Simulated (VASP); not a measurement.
## A slab model of Ni(110)

How does Ni(110) behave as a surface?

Main program and level: VASP 6.6.1; r2SCAN, spin-polarised from a ferromagnetic start; plane waves and PAW (Ni).

This is a report of a sequence of runs, with most program output left out.

### 1. Set-up

The cell holds 7 atoms: 7 Ni. Its edges and angles: a = 3.520 Å, b = 2.489 Å, c = 25.467 Å, α = 90.0°, β = 90.0°, γ = 90.0°. Vacuum lies along c.

As a file:

```
Ni
1.0
     3.52000    0.00000    0.00000
     0.00000    2.48902    0.00000
     0.00000    0.00000   25.46705
Ni
7
Cartesian
  0.0000 0.0000 9.0000
  1.7600 1.2445 10.2445
  0.0000 0.0000 11.4890
  1.7600 1.2445 12.7335
  0.0000 0.0000 13.9780
  1.7600 1.2445 15.2225
  0.0000 0.0000 16.4670
```

### 2. Potential and states of the slab

A static run writes the electrostatic potential without exchange and correlation (LVHAR), which is flat in the vacuum and gives the level to count from. The dipole correction cancels the field that unlike faces would set up across the vacuum.

Input file INCAR:

```
SYSTEM = Ni
PREC = Normal
ENCUT = 300
EDIFF = 1E-06
NELM = 120
ISMEAR = -1
SIGMA = 0.1
LREAL = .FALSE.
ALGO = Normal
METAGGA = R2SCAN
LASPH = .TRUE.
NBANDS = 62
ISPIN = 2
MAGMOM = 1 1 1 1 1 1 1
LMAXMIX = 4
LORBIT = 11
LWAVE = .FALSE.
LCHARG = .TRUE.
IDIPOL = 3
LDIPOL = .TRUE.
DIPOL = 0.5 0.5 0.5
LVHAR = .TRUE.
LVACPOTAV = .TRUE.
LELF = .TRUE.
NEDOS = 1500
```

Input file POSCAR:

```
Ni
1.0
    3.5200000000      0.0000000000      0.0000000000
    0.0000000000      2.4890158698      0.0000000000
    0.0000000000      0.0000000000     25.4670476093
Ni
7
Direct
    0.0000000000      0.0000000000      0.3533978551
    0.5000000000      0.5000000000      0.4022652367
    0.0000000000      0.0000000000      0.4511326184
    0.5000000000      0.5000000000      0.5000000000
    0.0000000000      0.0000000000      0.5488673816
    0.5000000000      0.5000000000      0.5977347633
    0.0000000000      0.0000000000      0.6466021449
```

Input file KPOINTS:

```
Automatic mesh
0
Gamma
12 16 1
0 0 0
```

Input file KPOINTS_OPT:

```
Line mode
14
Line-mode
Reciprocal
  0.00000000   0.00000000   0.00000000 GAMMA
 -0.50000000   0.00000000   0.00000000 X

 -0.50000000   0.00000000   0.00000000 X
 -0.50000000  -0.50000000   0.00000000 S

 -0.50000000  -0.50000000   0.00000000 S
  0.00000000  -0.50000000   0.00000000 Y

  0.00000000  -0.50000000   0.00000000 Y
  0.00000000   0.00000000   0.00000000 GAMMA

  0.00000000   0.00000000   0.00000000 GAMMA
 -0.50000000  -0.50000000   0.00000000 S
```

The projector-augmented-wave data sets are Ni (PBE family, release 64).

Started as:

```console
> mpirun -np 2 vasp_std
```

Run time: 25 min. Hardware: 2 MPI ranks of Intel Xeon 6975P-C (Granite Rapids), shared host; peak memory 1.1 GiB.

The magnetic state follows from one typed start and may not be the lowest. With spin, VASP writes an ELF for each channel. SCAN-type functionals tend to overstate the moments of itinerant magnets. The PAW data sets were made with PBE, which is usual practice but a small mismatch for other functionals.

Numbers from this step:

- electronic cycles: 88
- electrons: 70
- free energy (TOTEN): -80.8229 eV
- energy at zero smearing: -80.6606 eV
- Fermi energy: 0.3416 eV
- moment of the cell, from the last line of the log: 5.475 μB
- metallic: yes
- DOS at the Fermi level: 9.883 states/eV/cell
- dipole moment: 0, 0, 0 e·Å
- vacuum levels: 4.731, 4.731 eV
- work functions of the upper and lower face: 4.389, 4.389 eV

Spin moment in the PAW sphere by atom:

```
atom  spin moment in the PAW sphere (μB)
 Ni1                               0.894
 Ni2                               0.774
 Ni3                               0.772
 Ni4                               0.749
 Ni5                               0.772
 Ni6                               0.774
 Ni7                               0.894
```

Spin up. The electronic bands at the labelled points (eV, zero at the Fermi level; # counts the bands kept):

```
          point    #35    #36    #37    #38    #39    #40    #41   #42
              Γ  -1.20  -1.19  -1.03  -0.98  -0.71   0.92   2.94  3.33
0.46 of the way  -1.19  -1.11  -1.01  -0.99  -0.64   0.65   1.14  2.10
              X  -1.11  -1.07  -1.06  -1.03  -0.95  -0.69  -0.29  0.08
0.54 of the way  -1.31  -0.59  -0.46   0.26   0.60   1.51   2.16  3.54
              S  -1.04   0.56   0.71   2.45   2.78   4.66   5.29  5.73
0.46 of the way  -1.03   0.72   0.80   1.79   1.94   3.27   3.44  4.36
              Y  -0.94   0.78   0.79   1.22   1.23   1.93   2.04  2.57
0.46 of the way  -1.20  -1.07  -1.06  -1.01   0.28   2.42   4.54  5.94
              Γ  -1.20  -1.19  -1.03  -0.98  -0.71   0.92   2.94  3.33
0.46 of the way  -1.15  -1.09  -1.08  -0.65   0.73   2.52   2.76  3.74
              S  -1.04   0.56   0.71   2.45   2.78   4.66   5.29  5.73
```

The density of states has structure finer than the step of the table below, so its rows give means over 0.5 eV, whole bins alone (the curve runs from -10.4 to 7.95 eV). Peaks (eV: height): total up -2.72: 11.4, -1.26: 13.9; total down -1.70: 10.7, 0.20: 9.15; Ni s up -4.55: 0.472, 0.71: 0.147, 6.70: 0.227, 7.58: 0.257; Ni s down -7.47: 0.247, -4.11: 0.477, 2.83: 0.112; Ni p up -3.31: 0.411, 3.20: 0.441, 4.44: 0.384, 7.58: 0.334.

Means over bins of 0.073 eV. The density of states by energy, zero at the Fermi level; means over each step; 7 of 8 lines; values in states/eV/cell:

```
energy (eV)  total up  total down  Ni s up  Ni s down  Ni p up  Ni p down  Ni d up
      -10.0         0      8.8e-5        0     5.7e-5        0          0        0
       -9.5   0.00136      0.0133   9.7e-4    0.00955        0     2.8e-4        0
       -9.0    0.0639       0.129   0.0456     0.0908  0.00196    0.00506        0
       -8.5     0.165       0.172    0.115      0.116  0.00835     0.0113   4.8e-4
       -8.0     0.193       0.223    0.127      0.142   0.0157     0.0206  0.00216
       -7.5     0.325       0.368    0.200      0.223   0.0332     0.0412  0.00884
       -7.0     0.386       0.385    0.223      0.217   0.0472     0.0531   0.0189
       -6.5     0.447       0.414    0.235      0.216   0.0647     0.0662   0.0393
       -6.0     0.600       0.573    0.274      0.270   0.0915     0.0981   0.0962
       -5.5      1.08       0.762    0.386      0.320    0.142      0.132    0.333
       -5.0      2.32        1.02    0.458      0.339    0.190      0.166     1.33
       -4.5      4.91        1.85    0.450      0.378    0.261      0.204     3.67
       -4.0      5.95        2.99    0.234      0.434    0.297      0.272     4.89
       -3.5      7.22        3.81    0.125      0.267    0.352      0.269     6.15
       -3.0      9.45        5.33    0.108      0.172    0.401      0.316     8.34
       -2.5      9.87        6.08   0.0804     0.0863    0.306      0.366     8.98
       -2.0      9.65        8.41   0.0665     0.0926    0.180      0.460     8.97
       -1.5      12.6        10.5   0.0761     0.0939    0.154      0.431     11.9
       -1.0      8.53        9.17   0.0841     0.0551   0.0989      0.260     8.13
       -0.5      1.50        8.24    0.126     0.0370    0.145      0.179     1.04
        0.0      1.03        8.87    0.123     0.0510    0.178      0.134    0.550
        0.5     0.962        5.96    0.118     0.0779    0.235      0.143    0.411
        1.0      1.06        1.59    0.129     0.0879    0.270      0.175    0.402
        1.5     0.954        1.32    0.114      0.101    0.268      0.235    0.306
        2.0      1.07        1.14    0.125     0.0946    0.335      0.257    0.301
        2.5      1.05        1.19    0.121      0.102    0.340      0.312    0.258
        3.0      1.13        1.17   0.0962      0.100    0.399      0.328    0.252
        3.5      1.09        1.25   0.0913     0.0836    0.384      0.378    0.231
        4.0     0.817       0.961   0.0674     0.0712    0.280      0.283    0.173
        4.5     0.984        1.02   0.0568     0.0597    0.323      0.286    0.183
        5.0      1.06        1.09   0.0429     0.0430    0.270      0.268    0.141
        5.5      1.10        1.15   0.0678     0.0451    0.204      0.237    0.132
        6.0      1.58        1.17    0.189     0.0633    0.242      0.174    0.229
        6.5      1.93        1.77    0.217      0.168    0.302      0.237    0.277
        7.0      1.67        1.90    0.189      0.210    0.238      0.261    0.233
        7.5      1.93        1.75    0.228      0.197    0.292      0.212    0.279
```

The planar average of the electrostatic potential oscillates, so the rows of the table below give means over windows of 1 Å about each position, cut where the curve ends. Its maxima inside the range that stand out by 2 % of the span (Å: eV): 9.7: -6.10, 10.8: -6.24, 12.1: -6.26, 13.3: -6.26, 14.6: -6.24, 15.8: -6.10. Its minima: 9.1: -11.4, 10.3: -12.1, 11.4: -12.0, 12.7: -12.1, 14.0: -12.0, 15.2: -12.1, 16.4: -11.4.

Zero at the Fermi level. The planar average of the electrostatic potential by height; means over each step:

```
height (Å)  planar average of the electrostatic potential (eV)
         0                                                4.39
         1                                                4.39
         2                                                4.39
         3                                                4.39
         4                                                4.39
         5                                                4.39
         6                                                4.37
         7                                                4.17
         8                                                1.57
         9                                               -8.94
        10                                               -9.41
        11                                               -8.81
        12                                               -8.76
        13                                               -9.43
        14                                               -9.94
        15                                               -9.54
        16                                               -8.57
        17                                               -3.72
        18                                                3.67
        19                                                4.33
        20                                                4.38
        21                                                4.39
        22                                                4.39
        23                                                4.39
        24                                                4.39
        25                                                4.39
```

Density of states in the PAW spheres, an atom over height of the layer and energy from the Fermi level.

Values in states/eV, 22 rows by 7 columns, each cell a mean:
```
1.19 1.09 1.14 1.07 1.14 1.09 1.19
1.63 1.30 1.12 1.31 1.12 1.30 1.63
1.62 1.12 1.11 1.12 1.11 1.12 1.62
1.89 1.63 1.65 1.49 1.65 1.63 1.89
3.21 2.85 2.82 2.96 2.82 2.85 3.21
3.68 2.77 2.84 2.99 2.84 2.77 3.68
3.02 2.29 2.36 2.17 2.36 2.29 3.02
2.17 2.20 1.95 1.91 1.95 2.20 2.17
1.93 2.35 2.12 2.23 2.12 2.35 1.93
1.56 2.00 1.83 1.90 1.83 2.00 1.56
1.14 1.63 1.45 1.46 1.45 1.63 1.14
0.70 1.30 1.36 1.28 1.36 1.30 0.70
0.52 1.08 1.39 1.28 1.39 1.08 0.52
0.30 0.63 0.89 0.85 0.89 0.63 0.30
0.17 0.35 0.47 0.49 0.47 0.35 0.17
0.13 0.21 0.25 0.28 0.25 0.21 0.13
0.10 0.16 0.17 0.19 0.17 0.16 0.10
0.06 0.11 0.13 0.11 0.13 0.11 0.06
0.05 0.10 0.12 0.10 0.12 0.10 0.05
0.04 0.09 0.10 0.08 0.10 0.09 0.04
0.04 0.09 0.10 0.09 0.10 0.09 0.04
0.02 0.05 0.07 0.07 0.07 0.05 0.02
```
Columns: height of the layer (Å) from 9 to 16.5; rows upwards: energy from the Fermi level (eV) from -7.9 to 0.5.

Spin down. The electronic bands at the labelled points (eV, zero at the Fermi level; # counts the bands kept):

```
          point    #30    #31    #32    #33    #34   #35   #36   #37
              Γ  -0.62  -0.47  -0.27  -0.22  -0.21  0.19  0.23  0.32
0.46 of the way  -0.62  -0.33  -0.27  -0.17  -0.09  0.07  0.27  0.35
              X  -0.38  -0.23  -0.14  -0.12  -0.02  0.04  0.06  0.15
0.54 of the way  -0.35  -0.23  -0.18  -0.06   0.00  0.27  0.41  0.56
              S   0.23   0.24   0.32   0.44   0.48  0.55  0.64  0.99
0.46 of the way   0.03   0.25   0.30   0.45   0.45  0.63  1.33  1.53
              Y  -0.06   0.22   0.36   0.44   0.57  0.61  1.62  1.72
0.46 of the way  -0.42  -0.41  -0.36  -0.15   0.04  0.12  0.38  0.48
              Γ  -0.62  -0.47  -0.27  -0.22  -0.21  0.19  0.23  0.32
0.46 of the way  -0.57  -0.26  -0.21   0.00   0.04  0.22  0.27  0.34
              S   0.23   0.24   0.32   0.44   0.48  0.55  0.64  0.99
```

Force by atom:

```
atom  x (eV/Å)  y (eV/Å)  z (eV/Å)   size
 Ni1     0.000     0.000     0.879  0.879
 Ni2     0.000     0.000    -0.397  0.397
 Ni3     0.000     0.000    -0.155  0.155
 Ni4     0.000     0.000     0.000  0.000
 Ni5     0.000     0.000     0.155  0.155
 Ni6     0.000     0.000     0.397  0.397
 Ni7     0.000     0.000    -0.879  0.879
```

Spin density in the ca plane at fractional y = 0.000, with atoms of Ni within 0.2 Å of it.

Values in units of 1e-1 e/Å³, 5 rows by 16 columns, each cell a mean:
```
 0.0  0.0  0.2  4.9  1.4  1.3  4.5 -0.1  4.5  1.3  1.4  4.9  0.2  0.0  0.0  0.0
 0.0  0.0  0.0  0.0 -0.2 -0.1 -0.1 -0.2 -0.1 -0.1 -0.2  0.0  0.0  0.0  0.0  0.0
 0.0  0.0  0.0  0.0 -0.1 -0.1 -0.1 -0.2 -0.1 -0.1 -0.1  0.0  0.0  0.0  0.0  0.0
 0.0  0.0  0.1  0.3 -0.1 -0.1  0.1 -0.2  0.1 -0.1 -0.1  0.3  0.1  0.0  0.0  0.0
 0.0  0.0  0.3  8.1  2.4  2.3  7.4  0.0  7.4  2.3  2.4  8.1  0.3  0.0  0.0  0.0
```
Columns run along c (16.0 Å, from fractional 0.21 to 0.84 of the cell), rows up along a (3.5 Å). Atoms in or near the plane, at fractional coordinates: Ni at (0.35, 0.00), Ni at (0.45, 0.00), Ni at (0.55, 0.00), Ni at (0.65, 0.00).

Electrostatic potential energy in the ca plane at fractional y = 0.000, with atoms of Ni within 0.2 Å of it. With pseudopotentials it is smooth inside the atoms' cores, unlike the true potential.

Values in eV, 5 rows by 16 columns, each cell a mean:
```
  5   4   0 -40 -15 -15 -40  -2 -40 -15 -15 -40   0   4   5   5
  5   5   4   0   1   0  -1   1  -1   0   1   0   4   5   5   5
  5   5   5   4   1   1   3   0   3   1   1   4   5   5   5   5
  5   5   3  -6  -1  -1  -6   1  -6  -1  -1  -6   3   5   5   5
  5   4  -1 -53 -21 -22 -53  -4 -53 -22 -21 -53  -1   4   5   5
```
Columns run along c (16.0 Å, from fractional 0.21 to 0.84 of the cell; values clipped at the 3rd and 97th percentile), rows up along a (3.5 Å). Atoms in or near the plane, at fractional coordinates: Ni at (0.35, 0.00), Ni at (0.45, 0.00), Ni at (0.55, 0.00), Ni at (0.65, 0.00).

ELF of up spins in the ca plane at fractional y = 0.000, with atoms of Ni within 0.2 Å of it. It is the smooth field of the valence electrons, not physical close to the nuclei.

Ten even steps from '0' (0.00) to '9' (0.29), each cell a mean:
```
00028445300377630037772004676201454470000000
00323344544779764468976456887644544332100000
00221234456899976689997678999765443213100000
00411234578987888888789888879987543111100000
00111234679987788987778888778997532100200000
00211234567998987789898778889875543213100000
00212344556789876678986667898765544324100000
00125445411577741257874125777312554391000000
00003545200266620027761003676100354440000000
```
Columns run along c (16.0 Å, from fractional 0.21 to 0.84 of the cell), rows up along a (3.5 Å). Atoms in or near the plane, at fractional coordinates: Ni at (0.35, 0.00), Ni at (0.45, 0.00), Ni at (0.55, 0.00), Ni at (0.65, 0.00).

The map of layer states is cut here 0.5 eV above the Fermi level, so it leaves out the states above that.

The vacuum level lies 4.39 eV above the Fermi level at the upper face; both faces agree, as the slab has next to no dipole.

The program found no field-free point at its default tolerance, and its printed vacuum level lies off the flat part of the planar average, by -0.01 eV at the upper face; the levels here are read from the flat part.

On this mesh the fine structure of the density of states is sampling noise, and high empty states may be cut by the number of bands.

### 3. Derived quantities

This step: slab, r2SCAN; plane waves and PAW (VASP 6.6.1).

No new run; the numbers come from the runs before.

### 4. Slab, other settings

This step: r2SCAN, spin-polarised from a ferromagnetic start; plane waves and PAW (Ni) (VASP 6.6.1).

The run is repeated with some settings moved, to see what they change.

Input file INCAR:

```
SYSTEM = Ni
PREC = Normal
ENCUT = 300
EDIFF = 1E-06
NELM = 120
ISMEAR = -1
SIGMA = 0.1
LREAL = .FALSE.
ALGO = Damped
METAGGA = R2SCAN
LASPH = .TRUE.
NBANDS = 51
ISPIN = 2
MAGMOM = 1 1 1 1 1 1 1
LMAXMIX = 4
LORBIT = 11
LWAVE = .FALSE.
LCHARG = .FALSE.
KPAR = 2
IDIPOL = 3
LDIPOL = .TRUE.
DIPOL = 0.5 0.5 0.5
LVHAR = .TRUE.
LVACPOTAV = .TRUE.
TIME = 0.5
```

POSCAR is that of step 2.

KPOINTS is that of step 2.

Started as:

```console
> mpirun -np 2 vasp_std
```

It took 15 min on 2 MPI ranks; peak memory 2 GiB.

The run was stopped at its time limit, and its numbers are not used.

### 5. Summary of results

| Item | Value |
| --- | --- |
| work function of the clean slab | 4.39 eV |

The work function is 4.39 eV at both faces. The largest moment is 0.89 μB. No atom was relaxed. The cell in the plane was kept as given and was not relaxed here.

### Mending the failed run

The single point in step 4 didn't reach self-consistency before its time ran out. Late in its longest cycle it stood at:

```text
DMP:  83     0.170211657820E+04   -0.68709E+03   -0.65833E+03  3213   0.193E+04  -0.183E+04
DMP:  84     0.653813734778E+03   -0.10483E+04   -0.43346E+04  3213   0.769E+04   0.292E+04
DMP:  85     0.293279104026E+04    0.22790E+04   -0.13558E+05  3213   0.262E+05   0.270E+04
```

The first run and the new tries:

| run | outcome | wall time |
| --- | --- | --- |
| first run | out of time | 15 min |
| the same settings | not converged after 120 cycles | 9.6 min |
| more electronic steps | not converged after 400 cycles | 37 min |
| density mixing in place of direct minimisation, gentler mixing of the density and more electronic steps | converged after 64 cycles | 8.2 min |

The first run was on 2 MPI ranks of Intel Xeon 6975P-C (Granite Rapids), shared host. The new runs used another build of VASP 6.6.1, on 8 MPI ranks of AMD EPYC (Zen 4) in a virtual machine, shared host. The input that worked differs from the first in these lines:

```diff
-NELM = 120
+NELM = 400
-ALGO = Damped
+ALGO = Normal
-KPAR = 2
+KPAR = 8
+AMIN = 0.01
+AMIX = 0.1
+BMIX = 1
+AMIX_MAG = 0.4
+BMIX_MAG = 1
```

KPAR shares the k points among the ranks. Started by `mpirun -np 8 vasp_std`, it ends with:

```text
DAV:  62    -0.808642933699E+02   -0.32193E-05   -0.39771E-06 11328   0.133E-02    0.345E-04
DAV:  63    -0.808643015767E+02   -0.82069E-05   -0.61009E-06 12106   0.168E-02    0.302E-04
DAV:  64    -0.808643022036E+02   -0.62683E-06   -0.46820E-06 11690   0.132E-02
```

Among its results: energy -80.7211 eV; no gap; moment of the cell 5.619 μB. The atoms that started with a large moment end with +0.97, +0.76, +0.77, +0.74, +0.77, +0.76 and +0.97 μB. A cycle that is hard to converge can have several self-consistent states close together, and this doesn't show that it found the lowest.

[Lines on the potential files, build, host, timing and source positions are cut from VASP's logs without a mark.]

[Logs are printed without paths, hosts, clocks, repeated set-up lines and the standing remarks that a program may print on its own settings, such as how far it seeks lower states.]

[Hosts, paths, dates, database ids (printed as entryN), source tags and the programs' standing remarks are cut or masked in the printed files.]

[Runs that stopped without an error message from VASP are left out.]

[In band tables of VASP the shares of atoms and orbitals are scaled to a sum of 1 inside the atoms' spheres.]
